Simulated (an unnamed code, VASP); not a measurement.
# TiS2 in two plane-wave programs, part 2 of 2

Aim: how closely do two programs agree when they are given the same cell, functional and k mesh? The cell is taken from a series of runs on this material, whose earlier steps may have relaxed, scaled, displaced or heated it; both programs get it as it stands.

VASP 6.6.1 and the unnamed code.

So far: Starting point; VASP: zone-centre phonons, LDA.

**3. The unnamed code: zone-centre phonons, LDA**

Level of this step: the unnamed code beside VASP: Kohn-Sham DFT, plane waves, LDA (unnamed code).

The unnamed code runs on its PAW soft_1 files.

The same cell, functional (in two slightly different forms), mesh and smearing now go to the unnamed code, which takes its cutoff from its data sets.

Contents of input.yaml:

```yaml
crystal:
  lattice:
    - [3.3200996716, 0.0, 0.0]
    - [-1.6600498358, 2.9615493784, 0.0]
    - [0.0, 0.0, 29.504]
  atoms:
    - { symbol: Ti, position: [0.0, 0.0, 0.3389370933] }
    - { symbol: S, position: [0.3314190242, 0.6628380484, 0.3861781789] }
    - { symbol: S, position: [0.6685809758, 0.3371619516, 0.2916960077] }
  periodic: [true, true, false]
kpoints:
  mp_grid: { grid: [15, 15, 1] }
hamiltonian:
  xc: lda
  pseudopotentials: { kind: paw, paw: { folder: soft_1 }, xc_functional: pbe }
scf:
  occupations: { method: methfessel_paxton, width: 0.2 }
output:
  eigenvalues: true
phonons:
  method: dfpt
```

Started as:

```sh
$ dft run input.yaml --threads 4 --pin off --max-ram 16384MiB --backend cpu --events-out ev --progress --plain --runs-dir out
```

Numbers of over 12 decimals in the logs are rounded to 6 here.

The program printed:

```text
Warning: crystal.symmetry: narrowed to the stabiliser of the run's FFT grids — unitary ops 4 → 2. A phonons.method: dfpt run fills in the rows of the dynamical matrix that it does not solve by its symmetry operations, which is exact only for operations that map its FFT grids onto themselves: filled in by any other, the frequencies could depend on the order in which like atoms are typed, or, by more than the grids' own error, on where the crystal sits among the grids' points. Excluded: 2 operations. The run can therefore solve more perturbations, solve them on more k-points, or both, and cost more. [rest of the remark cut]
Engine: dft, aarch64-unknown-linux-gnu
Pseudopotentials: kind: paw
Pseudopotential: Ti, paw, valence charge 12, recommended cutoff 420 eV (normal), soft_1/Ti.paw
Pseudopotential: S, paw, valence charge 6, recommended cutoff 420 eV (normal), soft_1/S.paw
Functional definition: SPW92
  exchange = slater_x
  correlation = pw_c
Crystal: 3 atoms, lattice volume = 290.102 Å³
Basis set: ecut = 420 eV, 5711 PW (Γ), exchange–correlation on 48×48×400 points (8 copies of the dense FFT grid, shifted against one another)
Bands: 16, of which v1, the nominal top of the filled ones, is band 12 counted from 1 (11 counted from 0)
Symmetry: 4 space group operations
k-points: 64 of 225 (irreducible under 2 space group operations, time reversal used)
Non-local potential: Ti, projectors of the file, l = 0: 3, l = 1: 2, l = 2: 3, l = 3: 1
Non-local potential: S, projectors of the file, l = 0: 2, l = 1: 2, l = 2: 1
PAW form: soft (Blöchl's): semilocal exchange-correlation on the pseudo side does not see the compensation charge
PAW frozen core: Ti, regenerated for the run's functional, and the local potential with it (the file was generated under x = pbe(κ = 0.804, μ = 0.219515), c = pbe(β = 0.066725))
PAW frozen core: S, regenerated for the run's functional, and the local potential with it (the file was generated under x = pbe(κ = 0.804, μ = 0.219515), c = pbe(β = 0.066725))
PAW one-centre angular grid: Ti, 590 points (default); XC on 64 Gauss nodes
PAW one-centre angular grid: S, 110 points (default); XC on 64 Gauss nodes
Initial density: superposition of atomic densities (neutral atoms: chi_scale 0, normalization atom)
Initial wavefunctions: pseudopotential atomic-orbital guess
Functional: x = slater, c = lda
SCF iter   1: F=—  HF=-4194.245217 eV  |F-HF|=—  |Δ(HF+E_count)|=         —  Δρ=3.02e-2  dr2=3.35e0  ethr=3.10e-3  ⟨swp⟩=15.7  Hψ=10423  notcnv=0
preconditioner: auto → none  [insulator: Δε(μ)=0.686 eV  Ē_g=7.821 eV  σ=0.200 eV  W_gap=1.04  n_scr=16 (ndim 8)  ℏωp=8.7 eV  f_vac=0.764  D(μ)=-0.01/eV (n_scr^D=0)  ε∞_Penn≈2.2]
SCF iter   2: F=—  HF=-4194.236716 eV  |F-HF|=—  |Δ(HF+E_count)|=   8.50e-3  S|Δr|=    0.00e0  Δρ=4.42e-2  dr2=9.98e0  ethr=3.10e-3  ⟨swp⟩=5.1  Hψ=3558  notcnv=0  recentre
preconditioner: auto → LDOS  [metal: Δε(μ)=0.006 eV  Ē_g=6.187 eV  σ=0.200 eV  W_gap=0.03  n_scr=16 (ndim 8)  ℏωp=8.7 eV  f_vac=0.770  D(μ)=2.23/eV (n_scr^D=10)  β→1.0]
SCF iter   3: F=—  HF=-4193.476548 eV  |F-HF|=—  |Δ(HF+E_count)|=   7.60e-1  S|Δr|=    0.00e0  Δρ=1.48e-2  dr2=7.86e-1  ethr=3.10e-3  ⟨swp⟩=4.8  Hψ=3094  notcnv=0
SCF iter   4: F=—  HF=-4193.292126 eV  |F-HF|=—  |Δ(HF+E_count)|=   1.84e-1  S|Δr|=    0.00e0  Δρ=2.20e-3  dr2=1.35e-2  ethr=3.10e-3  ⟨swp⟩=3.2  Hψ=2201  notcnv=0
SCF iter   5: F=—  HF=-4193.290929 eV  |F-HF|=—  |Δ(HF+E_count)|=   1.20e-3  S|Δr|=    0.00e0  Δρ=7.00e-4  dr2=1.12e-3  ethr=5.63e-5  ⟨swp⟩=3.1  Hψ=2241  notcnv=0
SCF iter   6: F=—  HF=-4193.290734 eV  |F-HF|=—  |Δ(HF+E_count)|=   1.95e-4  S|Δr|=    0.00e0  Δρ=1.94e-4  dr2=7.86e-5  ethr=4.67e-6  ⟨swp⟩=3.6  Hψ=2410  notcnv=0
SCF iter   7: F=—  HF=-4193.290750 eV  |F-HF|=—  |Δ(HF+E_count)|=   1.62e-5  S|Δr|=    0.00e0  Δρ=1.54e-5  dr2=2.65e-6  ethr=3.28e-7  ⟨swp⟩=2.7  Hψ=2173  notcnv=0
SCF iter   8: F=—  HF=-4193.290659 eV  |F-HF|=—  |Δ(HF+E_count)|=   9.14e-5  S|Δr|=    0.00e0  Δρ=7.23e-6  dr2=1.86e-7  ethr=1.10e-8  ⟨swp⟩=3.2  Hψ=2033  notcnv=0
SCF iter   9: F=—  HF=-4193.290659 eV  |F-HF|=—  |Δ(HF+E_count)|=   7.79e-8  S|Δr|=    0.00e0  Δρ=7.32e-7  dr2=1.54e-9  ethr=7.74e-10  ⟨swp⟩=2.9  Hψ=1895  notcnv=0
SCF iter  10: F=—  HF=-4193.290659 eV  |F-HF|=—  |Δ(HF+E_count)|=   5.18e-9  S|Δr|=    0.00e0  Δρ=1.87e-7  dr2=9.39e-11  ethr=6.41e-12  ⟨swp⟩=3.9  Hψ=2625  notcnv=0
SCF iter  11: F=-4193.290659 eV  HF=-4193.290659 eV  |F-HF|=1.14e-10  |Δ(HF+E_count)|=  9.19e-10  S|Δr|=    0.00e0  Δρ=4.76e-8  dr2=5.72e-12  ethr=1.00e-12  ⟨swp⟩=14.7  Hψ=8900  notcnv=0
SCF 1 converged in 11 iterations: F = -4193.290659 eV  dr2 = 5.72e-12
  greatest PAW one-centre occupation: 0.998 electrons in one spin orbital (limit 2), on the Ti atom at site 0 (counted from 0), in its partial waves of l = 0
DFPT response loops at Γ: preconditioner auto → none (partly filled bands, converged f_vac=0.773); β = 0.50; Broyden in place of MSR1
SCF converged after 11 iterations
Stability not checked: this state was not tested for a lower state beside it, because cold or Methfessel-Paxton smearing, or corrected tetrahedra, fill the levels in a way that the test cannot read (fill_not_monotonic; see scf.lower_state_search)
Free energy (F): -4193.290659 eV
Harris-Foulkes:  -4193.290659 eV  (|F-HF|=1.14e-10)
Internal energy: -4193.293367 eV  (E = F + TS)
E sigma→0 (E₀):  -4193.291336 eV
Entropy (-TS):   0.002708 eV (0.903 meV/atom)
Fermi energy:    -5.951152 eV
--- Per-component energies (eV) ---
  E_band       = -541.900652
  E_kinetic    = 491.910839
  E_local      = -33596.846984  (includes V_loc(G=0)·N_el)
  E_nonlocal   = 134.763785
  E_hartree    = 16466.456280
  E_xc         = -291.883060
  E_vxc        = -311.356366  (∫ρ·V_xc dr)
  E_paw        = -2146.438130  (= ΣΔE_a)
  E_vpaw       = -193.284320  (= ΣTr[D̂ρ^β])
  E_aug_tail   = -0.000076  (compensation charges beyond the density's cutoff)
  E_ewald      = 14748.111632
  E_core_change = 0.632346  (= ΣΔE_core)
  E_smearing   = 0.002708  (= −TS)
  E_closure    = 0.000000  (closes the sum)
  Σ components = -4193.290659   (vs F -4193.290659, Δ=0.00e0)
--- Band table (eV; the first three rows and the last of 64) ---
  k-point 0: bands = [... 8 lower, -8.7236, -7.3828, -5.9413, -5.7350, -5.6118, -5.4596, -4.8387, -2.1120]
  k-point 1: bands = [... 8 lower, -8.7012, -7.2389, -6.5031, -6.0788, -5.4124, -5.1232, -4.7174, -2.3468]
  k-point 2: bands = [... 8 lower, -8.6422, -7.3905, -6.9894, -6.4909, -5.4067, -4.7423, -4.4691, -2.7720]
  k-point 63: bands = [... 8 lower, -8.9559, -8.8167, -8.6100, -7.6263, -5.0445, -4.4791, -4.0529, -3.0550]
--- Phonons (Γ-DFPT): 9 representative perturbations + reference, on 64 of 225 k-points (Σ response iterations 48) ---
  ASR residual: 4.902e-5 → 0.000e0 eV/Å²; symmetrization residual: 1.128e-5 eV/Å²
  The last average, over the group as it would stand without the narrowing to the FFT grids, took up to 4.882e-6 eV/Å² of the zone centre's force constants
  ASR residual per site (eV/Å²): 2.17e-5 4.90e-5 4.78e-5
  Γ frequencies (cm⁻¹): 0.00 0.00 0.00 165.77 168.72 243.93 247.64 328.71 376.46
  non-analytic LO–TO correction: not included (Born effective charges unavailable; polar crystals: no LO–TO splitting at Γ)
```

Run time: 1.7 min. Hardware: 4 threads of Arm Neoverse V1, shared host; peak memory 1.3 GiB.

In the SCF lines HF is the Harris–Foulkes energy and dr2 the Hartree energy of the density residual, in eV; the loop may stop once dr2 is under the threshold and the program's other checks hold. Hψ counts applications of the Hamiltonian.

**4. Differences**

Known differences besides the potentials themselves: the two LDA forms differ slightly; the unnamed code cuts the interaction across the vacuum, VASP repeats the sheet with a dipole correction (LDIPOL); the cutoff is 420 eV in the unnamed code and 500 eV in VASP; VASP's log shows a relativistic correction to its local exchange, the unnamed code's none. Total energies have different zeros and are not compared.

Compared:

```tsv
quantity	unnamed code	VASP	difference
frequency 1 of the sorted lists (cm⁻¹)	0.0	-222.6	+222.6
```

That frequency is where the two lists differ most. Here are all the zone-centre modes by rising frequency (cm⁻¹; imaginary ones negative). Three are rigid translations and should lie at zero:

```tsv
program	modes
unnamed code	0.0, 0.0, 0.0, 165.8, 168.7, 243.9, 247.6, 328.7, 376.5
VASP	-222.6, -0.6, -0.2, 167.5, 171.8, 243.8, 247.8, 328.6, 471.7
```

Not compared: the zone-centre modes one by one (VASP has an acoustic mode far from zero). Where the cell holds vacuum, a pressure given here is an average over it and none of the material.

**5. What came out**

| Property | Result |
| --- | --- |
| difference in frequency 1 of the sorted lists (zone-centre phonons, LDA) | 223 cm⁻¹ |

The difference in frequency 1 of the sorted lists is 223 cm⁻¹ (zone-centre phonons, LDA). What causes the difference of the zone-centre phonons, LDA pair stays open here. Such differences can come from data sets, numerical settings and the points named under the comparisons, not from the functional's error against experiment.

**A fault in the set-up: the dipole correction in a response run**

The run discussed here is from an earlier part, so its input isn't shown above.

The input of VASP's phonon run of TiS2 at LDA combines linear response (IBRION = 8) with the dipole correction (LDIPOL). VASP doesn't warn of that, but in this version the combination can spoil the modes that move atoms along the normal. The modes show it: a free slab can be moved in any direction at no cost, so three of them must be zero, yet only two lie within 10 cm⁻¹ of zero.

The rerun leaves the dipole correction out. Changes to INCAR:

```diff
-LDIPOL = .TRUE.
-IDIPOL = 3
-DIPOL = 0.5 0.5 0.339
-LVHAR = .TRUE.
-KPAR = 2
+KPAR = 8
```

KPAR shares the k points among the ranks. The runs of the test:

| run | LDIPOL |
| --- | --- |
| first run | on |
| rerun | off |
| finite displacements | on |

The modes in cm⁻¹, with imaginary ones negative and each column sorted, so that a row need not be the same vibration throughout:

| no. | first run | rerun | finite displacements | unnamed code, unchanged |
| --- | --- | --- | --- | --- |
| 1 | -222.6 | -0.4 | -0.3 | 0.0 |
| 2 | -0.6 | -0.4 | -0.3 | 0.0 |
| 3 | -0.2 | 0.0 | -0.1 | 0.0 |
| 4 | 167.5 | 167.2 | 166.3 | 165.8 |
| 5 | 171.8 | 170.4 | 169.7 | 168.7 |
| 6 | 243.8 | 243.8 | 244.0 | 243.9 |
| 7 | 247.8 | 247.8 | 247.7 | 247.6 |
| 8 | 328.6 | 328.4 | 328.4 | 328.7 |
| 9 | 471.7 | 376.8 | 377.4 | 376.5 |

Finite displacements (IBRION = 6) are an independent check, and do work with the dipole correction. Row by row, the rerun and that check differ by at most 1.0 cm⁻¹. The first run was on 2 MPI ranks of AMD EPYC 9R45 (Zen 5), shared host. The new runs used another build of VASP 6.6.1, on 8 MPI ranks of AMD EPYC (Zen 3) in a virtual machine, shared host.

Row by row, the first run and the rerun differ most at no. 1 (-222.6 against -0.4 cm⁻¹) and no. 9 (471.7 against 376.8 cm⁻¹). Row by row, the rerun and the unnamed code differ by at most 1.7 cm⁻¹. The new values replace the first ones. The other numbers above are still those of the first settings.

[Lines on the potential files, build, host, timing and source positions are cut from VASP's logs without a mark.]

[Logs are printed without paths, hosts, clocks, repeated set-up lines and the standing remarks that a program may print on its own settings, such as how far it seeks lower states.]

[Hosts, paths, dates, database ids (printed as entryN), source tags and the programs' standing remarks are cut or masked in the printed files.]

[VASP runs that did not converge can be left out without a line of their own.]
